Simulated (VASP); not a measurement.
# Quasiparticle energies of Bi2Te3 (Tellurobismuthite) in VASP, part 2 of 4

Aim: the quasiparticle gap of Bi2Te3 (Tellurobismuthite), and what it costs to get it. The cell has space group R-3m. The start is a cell from a database of measured crystal structures.

VASP 6.6.1, plane waves and PAW; the level of theory is named at each step.

So far. Step 2 (Relaxation): At LDA, with these data sets, the largest force is down to 0.0026 eV/Å.

## 3. Ground state

This step: LDA; plane waves and PAW (Bi_d_GW, Te_GW) (VASP 6.6.1).

The orbitals come from a self-consistent LDA run with a tight EDIFF and a narrow smearing. KPOINTS_OPT adds the bands along a path, which shows whether the mesh holds the band edges.

INCAR

```
SYSTEM = Bi2Te3
PREC = Accurate
ENCUT = 300
EDIFF = 1E-08
NELM = 100
ISMEAR = 0
SIGMA = 0.01
LREAL = .FALSE.
ALGO = Normal
GGA = CA
NBANDS = 32
LORBIT = 11
LWAVE = .TRUE.
LCHARG = .FALSE.
KPAR = 8
```

POSCAR

```
Bi2Te3
1.0
    2.1930000000      1.2661291403     10.1656666667
   -2.1930000000      1.2661291403     10.1656666667
    0.0000000000     -2.5322582807     10.1656666667
Bi Te
2 3
Direct
    0.3994481051      0.3994481051      0.3994481051
    0.6005518949      0.6005518949      0.6005518949
    0.0000000000      0.0000000000      0.0000000000
    0.2107772995      0.2107772995      0.2107772995
    0.7892227005      0.7892227005      0.7892227005
```

KPOINTS

```
Automatic mesh
0
Gamma
4 4 4
0 0 0
```

KPOINTS_OPT

```
Line mode
12
Line-mode
Reciprocal
  0.00000000   0.00000000   0.00000000 GAMMA
  0.50000000   0.00000000   0.00000000 L

  0.50000000   0.00000000   0.00000000 L
  0.50000000   0.17700839  -0.17700839 B1

  0.82299161   0.50000000   0.17700839 B
  0.50000000   0.50000000   0.50000000 Z

  0.50000000   0.50000000   0.50000000 Z
  0.00000000   0.00000000   0.00000000 GAMMA

  0.00000000   0.00000000   0.00000000 GAMMA
  0.33850420   0.00000000  -0.33850420 X

  0.66149580   0.33850420   0.00000000 Q
  0.50000000   0.50000000   0.00000000 F

  0.50000000   0.50000000   0.00000000 F
  0.66149580   0.66149580   0.17700839 P1

  0.66149580   0.66149580   0.17700839 P1
  0.50000000   0.50000000   0.50000000 Z

  0.50000000   0.00000000   0.00000000 L
  0.82299161   0.33850420   0.33850420 P
```

The projector-augmented-wave data sets are Bi_d_GW and Te_GW (LDA family, release 64).

Run with:

```sh
> mpirun -np 8 vasp_std
```

The program printed:

```text
[banner, memory and clock lines left out]
running    8 mpi-ranks, on    1 nodes
 distrk:  each k-point on    1 cores,    8 groups
 distr:  one band on    1 cores,    1 groups

 POSCAR found type information on POSCAR BiTe
 POSCAR found :  2 types and       5 ions
 [... a notice as in an earlier step ...]

 LDA part: xc-table for (Slater(with rela. corr.)+CA(PZ))
 , standard interpolation
 POSCAR, INCAR and KPOINTS ok, starting setup
 FFT: planning ... GRIDC
 FFT: planning ... GRID_SOFT
 FFT: planning ... GRID
 WAVECAR not read
 entering main loop
       N       E                     dE             d eps       ncg     rms          rms(c)
DAV:   1     0.535456909688E+03    0.53546E+03   -0.22605E+04  1080   0.135E+03
DAV:   2     0.462963606787E+02   -0.48916E+03   -0.47479E+03   952   0.481E+02
DAV:   3    -0.193032165999E+02   -0.65600E+02   -0.64284E+02  1320   0.227E+02
DAV:   4    -0.217704903669E+02   -0.24673E+01   -0.24592E+01  1240   0.514E+01
DAV:   5    -0.218655676404E+02   -0.95077E-01   -0.95024E-01  1328   0.907E+00    0.651E+00
DAV:   6    -0.215747280408E+02    0.29084E+00   -0.57043E-01  1312   0.623E+00    0.408E+00
DAV:   7    -0.215608446999E+02    0.13883E-01   -0.18140E-01  1152   0.228E+00    0.147E+00
DAV:   8    -0.215600498938E+02    0.79481E-03   -0.24887E-02  1056   0.139E+00    0.187E-01
DAV:   9    -0.215594666400E+02    0.58325E-03   -0.45116E-03  1400   0.382E-01    0.517E-02
DAV:  10    -0.215594833096E+02   -0.16670E-04   -0.72550E-04  1120   0.165E-01    0.222E-02
DAV:  11    -0.215594832603E+02    0.49267E-07   -0.83566E-05  1288   0.886E-02    0.578E-03
DAV:  12    -0.215594836726E+02   -0.41230E-06   -0.56915E-06  1296   0.186E-02    0.206E-03
DAV:  13    -0.215594836550E+02    0.17617E-07   -0.11760E-06  1216   0.112E-02    0.826E-04
DAV:  14    -0.215594836488E+02    0.61837E-08   -0.10851E-07  1064   0.335E-03    0.294E-04
DAV:  15    -0.215594836510E+02   -0.22110E-08   -0.11405E-08   656   0.107E-03
   1 F= -.21559484E+02 E0= -.21559484E+02  d E =-.731134E-14
 Start KPOINTS_OPT (optional k-point list driver)
k-point batch [1-13\108]
       N       E                     dE             ncg
DAV:   1    -0.564674130048E+04   -0.13182E+05     1112
DAV:   2    -0.118616685633E+05   -0.62149E+04      968
DAV:   3    -0.127380515803E+05   -0.87638E+03     1328
DAV:   4    -0.127721693647E+05   -0.34118E+02     1280
DAV:   5    -0.127731914858E+05   -0.10221E+01     1352
DAV:   6    -0.127732252450E+05   -0.33759E-01     1344
DAV:   7    -0.127732271965E+05   -0.19515E-02     1368
DAV:   8    -0.127732273169E+05   -0.12035E-03     1376
DAV:   9    -0.127732273257E+05   -0.88429E-05     1360
DAV:  10    -0.127732273264E+05   -0.62190E-06     1184
DAV:  11    -0.127732273264E+05   -0.47106E-07      968
DAV:  12    -0.127732273264E+05   -0.30650E-08      640
[...]
k-point batch [105-108\108]
       N       E                     dE             ncg
DAV:   1     0.702428963343E+04   -0.64063E+04      384
DAV:   2     0.520706321101E+04   -0.18172E+04      304
DAV:   3     0.497848641781E+04   -0.22858E+03      408
DAV:   4     0.497119379325E+04   -0.72926E+01      392
DAV:   5     0.497098521427E+04   -0.20858E+00      392
DAV:   6     0.497097352034E+04   -0.11694E-01      432
DAV:   7     0.497097304620E+04   -0.47414E-03      408
DAV:   8     0.497097301496E+04   -0.31243E-04      424
DAV:   9     0.497097301283E+04   -0.21340E-05      416
DAV:  10     0.497097301267E+04   -0.15990E-06      360
DAV:  11     0.497097301265E+04   -0.12454E-07      296
DAV:  12     0.497097301265E+04   -0.91131E-09      216
 writing wavefunctions
```

Wall time 93 s (8 MPI ranks of Intel Xeon 6975P-C (Granite Rapids), shared host); peak memory 2.9 GiB; 12 min of CPU time.

Parts of OUTCAR (step 3):

```text
The static configuration has the point symmetry D_3d.

 Found     13 irreducible k-points:

   k-points           NKPTS =     13   k-points in BZ     NKDIM =     13   number of bands    NBANDS=     32

   dimension x,y,z NGX =    60 NGY =   60 NGZ =   60
   dimension x,y,z NGXF=   120 NGYF=  120 NGZF=  120

   ENCUT  =  300.0 eV  22.05 Ry    4.70 a.u.  14.80 14.80 14.80*2*pi/ulx,y,z

   NELECT =      52.0000    total number of electrons

 E-fermi :   4.6503

 k-point     1 :       0.0000    0.0000    0.0000
  band No.  band energies     occupation
    ...
     22       2.9229      2.00000
     23       2.9229      2.00000
     24       3.7525      2.00000
     25       3.7525      2.00000
     26       4.6021      2.00000
     27       4.8107      0.00000
     28       5.2625      0.00000
     29       5.2625      0.00000
     30       6.4913      0.00000
     31       6.7025      0.00000
    ...

 k-point     2 :       0.2500    0.0000    0.0000
  band No.  band energies     occupation
    ...
     22       2.3815      2.00000
     23       2.6109      2.00000
     24       3.6581      2.00000
     25       3.7372      2.00000
     26       4.0174      2.00000
     27       5.5904      0.00000
     28       6.0366      0.00000
     29       6.0872      0.00000
     30       7.0832      0.00000
     31       7.1617      0.00000
    ...

  Total       -1.8534998     -1.8534998     -2.1282686      0.0000000      0.0000000     -0.0000000
  in kB      -17.5347416    -17.5347416    -20.1341484      0.0000000      0.0000000     -0.0000000
  external PRESSURE =     -18.4012105 kB  Pullay stress =       0.0000000 kB

  energy-cutoff  :      300.00
  volume of cell :      169.36
      direct lattice vectors                 reciprocal lattice vectors
     2.193000000  1.266129140 10.165666667     0.227998176  0.131634808  0.032790111
    -2.193000000  1.266129140 10.165666667    -0.227998176  0.131634808  0.032790111
     0.000000000 -2.532258281 10.165666667     0.000000000 -0.263269617  0.032790111

 POSITION                                       TOTAL-FORCE (eV/Angst)
 -----------------------------------------------------------------------------------
      0.00000     -0.00000     12.18197         0.000000      0.000000     -0.002865
      0.00000     -0.00000     18.31503         0.000000     -0.000000      0.002865
      0.00000      0.00000      0.00000         0.000000     -0.000000      0.000000
      0.00000     -0.00000      6.42808         0.000000     -0.000000      0.053824
      0.00000     -0.00000     24.06892         0.000000      0.000000     -0.053824
 -----------------------------------------------------------------------------------
    total drift:                               -0.000000     -0.000000      0.000000

  FREE ENERGIE OF THE ION-ELECTRON SYSTEM (eV)
  ---------------------------------------------------
  free  energy   TOTEN  =       -21.5594836510 eV

  energy  without entropy=      -21.5594836510  energy(sigma->0) =      -21.55948365

 total charge
# of ion       s       p       d       f       tot
--------------------------------------------------
    1        3.605   1.135   9.984   0.017  14.741
    2        3.605   1.135   9.984   0.017  14.741
    3        1.617   2.530   0.048   0.000   4.194
    4        1.641   2.453   0.048   0.000   4.142
    5        1.641   2.453   0.048   0.000   4.142
--------------------------------------------------
tot         12.111   9.704  20.111   0.033  41.959

[... 2 parts as in an earlier step ...]

[... 7 further parts left out ...]
```

This step gave:

| Property | Result |
| --- | --- |
| free energy (TOTEN) | -21.56 eV |
| Fermi energy | 4.650 eV |
| pressure | -1.840 GPa |
| least gap on mesh and path | 0.2086 eV |
| least direct gap on mesh and path | 0.2086 eV |

The highest empty bands on the path are converged less tightly, to about 0.1 eV. The electronic bands at the labelled points (eV, zero at the valence-band top; v1 is the highest filled band, c1 the lowest empty one):

```csv
point,v4,v3,v2,v1,c1,c2,c3,c4
Γ,-1.68,-0.85,-0.85,0.00,0.21,0.66,0.66,1.89
0.45 of the way,-1.83,-0.96,-0.87,-0.51,1.01,1.39,1.52,2.36
L,-2.88,-2.31,-0.89,-0.51,0.55,1.12,2.76,2.76
0.45 of the way,-2.36,-2.12,-1.82,-1.43,2.04,2.07,2.73,2.91
B1,-2.58,-1.87,-0.94,-0.73,1.23,1.50,2.52,3.29
jump to B,-2.58,-1.87,-0.94,-0.73,1.23,1.50,2.52,3.29
0.45 of the way,-1.55,-1.52,-1.20,-1.15,1.62,1.90,1.97,2.30
Z,-1.43,-1.11,-1.11,-0.42,0.74,1.11,1.11,1.67
0.55 of the way,-1.57,-0.95,-0.95,-0.24,0.49,0.82,0.82,1.81
Γ,-1.68,-0.85,-0.85,0.00,0.21,0.66,0.66,1.89
0.45 of the way,-2.31,-0.72,-0.62,-0.42,0.74,1.25,1.35,2.61
X,-2.97,-1.60,-1.31,-0.62,1.13,2.03,2.08,3.65
jump to Q,-2.97,-1.60,-1.31,-0.62,1.13,2.03,2.08,3.65
0.45 of the way,-3.13,-0.92,-0.56,-0.56,0.92,0.93,1.33,3.36
F,-1.95,-1.82,-1.47,-0.93,0.92,1.45,2.06,2.66
0.55 of the way,-2.19,-1.57,-1.41,-1.02,1.03,1.39,1.93,2.63
P1,-2.43,-1.31,-1.30,-1.19,1.23,1.26,1.72,2.61
0.45 of the way,-2.26,-1.32,-0.91,-0.58,0.97,1.25,1.93,2.65
Z,-1.43,-1.11,-1.11,-0.42,0.74,1.11,1.11,1.67
jump to L,-2.88,-2.31,-0.89,-0.51,0.55,1.12,2.76,2.76
0.55 of the way,-2.73,-1.81,-1.05,-0.84,0.87,1.34,2.00,2.67
P,-2.43,-1.31,-1.30,-1.19,1.23,1.26,1.72,2.61
```

Of the projections kept (Bi, Te), the largest for each band there, as a share of the weight inside these atoms' spheres; weight between the spheres isn't counted:

```csv
point,v4,v3,v2,v1,c1,c2,c3,c4
Γ,Te 0.75,Te 0.94,Te 0.94,Te 0.79,Bi 0.63,Bi 0.63,Bi 0.63,Te 0.57
L,Te 0.69,Te 0.86,Te 0.94,Te 0.83,Bi 0.59,Bi 0.56,Te 0.65,Te 0.69
B1,Te 0.60,Te 0.87,Te 0.89,Te 0.81,Te 0.52,Bi 0.54,Te 0.62,Te 0.54
B,Te 0.60,Te 0.87,Te 0.89,Te 0.81,Te 0.52,Bi 0.54,Te 0.62,Te 0.54
Z,Te 0.65,Te 0.95,Te 0.95,Te 0.62,Te 0.67,Bi 0.50,Bi 0.50,Bi 0.55
Γ,Te 0.75,Te 0.94,Te 0.94,Te 0.79,Bi 0.63,Bi 0.63,Bi 0.63,Te 0.57
```

The cell has a gap of 0.209 eV on mesh and path. Spin-orbit coupling is left out, which can shift or reorder these edges. Forces of up to 0.054 eV/Å remain in these settings.

## 4. Empty bands

ALGO = Exact makes the empty bands from the converged ground state in one step. LOPTICS writes the k-derivatives of the orbitals (WAVEDER), which give the long-wavelength limit of the screening.

INCAR

```
SYSTEM = Bi2Te3
PREC = Accurate
ENCUT = 300
ISMEAR = 0
SIGMA = 0.01
LREAL = .FALSE.
GGA = CA
NBANDS = 512
ALGO = Exact
NELM = 1
LWAVE = .TRUE.
LCHARG = .FALSE.
LOPTICS = .TRUE.
NEDOS = 1000
CSHIFT = 0.1
```

POSCAR is that of step 3.

KPOINTS is that of step 3.

Run with:

```sh
> mpirun -np 8 vasp_std
```

The program printed:

```text
[banner, memory and clock lines left out]
running    8 mpi-ranks, on    1 nodes
 distrk:  each k-point on    8 cores,    1 groups
 distr:  one band on    1 cores,    8 groups

 POSCAR found type information on POSCAR BiTe
 POSCAR found :  2 types and       5 ions
 [... a notice as in an earlier step ...]

 LDA part: xc-table for (Slater(with rela. corr.)+CA(PZ))
 , standard interpolation
 found WAVECAR, reading the header
  number of bands has changed, file:    32 present:   512
  trying to continue reading WAVECAR, but it might fail
 POSCAR, INCAR and KPOINTS ok, starting setup
 FFT: planning ... GRIDC
 FFT: planning ... GRID_SOFT
 FFT: planning ... GRID
 reading WAVECAR
 random initialization beyond band           32
 the WAVECAR file was read successfully
 initial charge from wavefunction
 entering main loop
       N       E                     dE             d eps       ncg     rms          rms(c)
DIA:   1    -0.215594836555E+02   -0.21559E+02    0.00000E+00     0   0.000E+00
   1 F= -.21559484E+02 E0= -.21559484E+02  d E =-.200808E-40
 writing wavefunctions
 optical routines
 imaginary and real dielectric function
 recalculating local potential from charge density
 direction            1
 direction            2
 direction            3
```

The job ended after 27 s (8 MPI ranks; peak memory 2.7 GiB).

OUTCAR, selected parts (step 4):

```text
The static configuration has the point symmetry D_3d.

 Found     13 irreducible k-points:

   k-points           NKPTS =     13   k-points in BZ     NKDIM =     13   number of bands    NBANDS=    512

   NELECT =      52.0000    total number of electrons

 E-fermi :   4.6940

 k-point     2 :       0.2500    0.0000    0.0000
  band No.  band energies     occupation
    ...
     22       2.3815      2.00000
     23       2.6109      2.00000
     24       3.6581      2.00000
     25       3.7372      2.00000
     26       4.0174      2.00000
     27       5.5904      0.00000
     28       6.0366      0.00000
     29       6.0872      0.00000
     30       7.0832      0.00000
     31       7.1616      0.00000
    ...

 k-point     3 :       0.5000    0.0000    0.0000
  band No.  band energies     occupation
    ...
     22       1.4530      2.00000
     23       1.7229      2.00000
     24       2.2925      2.00000
     25       3.7072      2.00000
     26       4.0903      2.00000
     27       5.1545      0.00000
     28       5.7271      0.00000
     29       7.3624      0.00000
     30       7.3659      0.00000
     31       7.9360      0.00000
    ...

  Total       -1.8501867     -1.8501867     -2.1241776      0.0000000      0.0000000      0.0000000
  in kB      -17.5033985    -17.5033985    -20.0954464      0.0000000      0.0000000      0.0000000
  external PRESSURE =     -18.3674144 kB  Pullay stress =       0.0000000 kB

 POSITION                                       TOTAL-FORCE (eV/Angst)
 -----------------------------------------------------------------------------------
      0.00000     -0.00000     12.18197         0.000000      0.000000     -0.002502
      0.00000     -0.00000     18.31503         0.000000     -0.000000      0.002502
      0.00000      0.00000      0.00000         0.000000      0.000000     -0.000000
      0.00000     -0.00000      6.42808         0.000000     -0.000000      0.053810
      0.00000     -0.00000     24.06892         0.000000      0.000000     -0.053810
 -----------------------------------------------------------------------------------
    total drift:                               -0.000000     -0.000000      0.000000

  FREE ENERGIE OF THE ION-ELECTRON SYSTEM (eV)
  ---------------------------------------------------
  free  energy   TOTEN  =       -21.5594836555 eV

  energy  without entropy=      -21.5594836555  energy(sigma->0) =      -21.55948366

 plasma frequency squared (from intraband transitions) (eV^2)
  --------------------------------------------------------------------------------------
       0.000       0.000       0.000
       0.000       0.000      -0.000
       0.000      -0.000       0.000

[... 10 parts as in an earlier step ...]

[... 2 further parts left out ...]
```

The gap is read on the k-mesh alone, so it is an upper bound where the band edges lie off the mesh, and a coarse mesh can show a gap where there is none.

Numbers from this step:

```yaml
gap_on_the_k_mesh: 0.2086 eV
least_direct_gap_on_the_k_mesh: 0.2086 eV
```

WAVECAR now holds 512 bands for 52 electrons. Its independent-particle dielectric tensor has xx, yy, zz = 52.5, 52.5, 75.8 on this mesh. It isn't tested for convergence in mesh or bands and lacks local fields, and at a small direct gap a coarse mesh makes it too large, which overscreens the GW step.

(Part 2 of 4 ends here.)

[Lines on the potential files, build, host, timing and source positions are cut from VASP's logs without a mark.]

[Logs are printed without paths, hosts, clocks, repeated set-up lines and the standing remarks that a program may print on its own settings, such as how far it seeks lower states.]

[Hosts, paths, dates, database ids (printed as entryN), source tags and the programs' standing remarks are cut or masked in the printed files.]

[Pressures printed for these runs are not shown converged in the cutoff: they can be off by several GPa and have the wrong sign.]

[In band tables of VASP the shares of atoms and orbitals are scaled to a sum of 1 inside the atoms' spheres.]
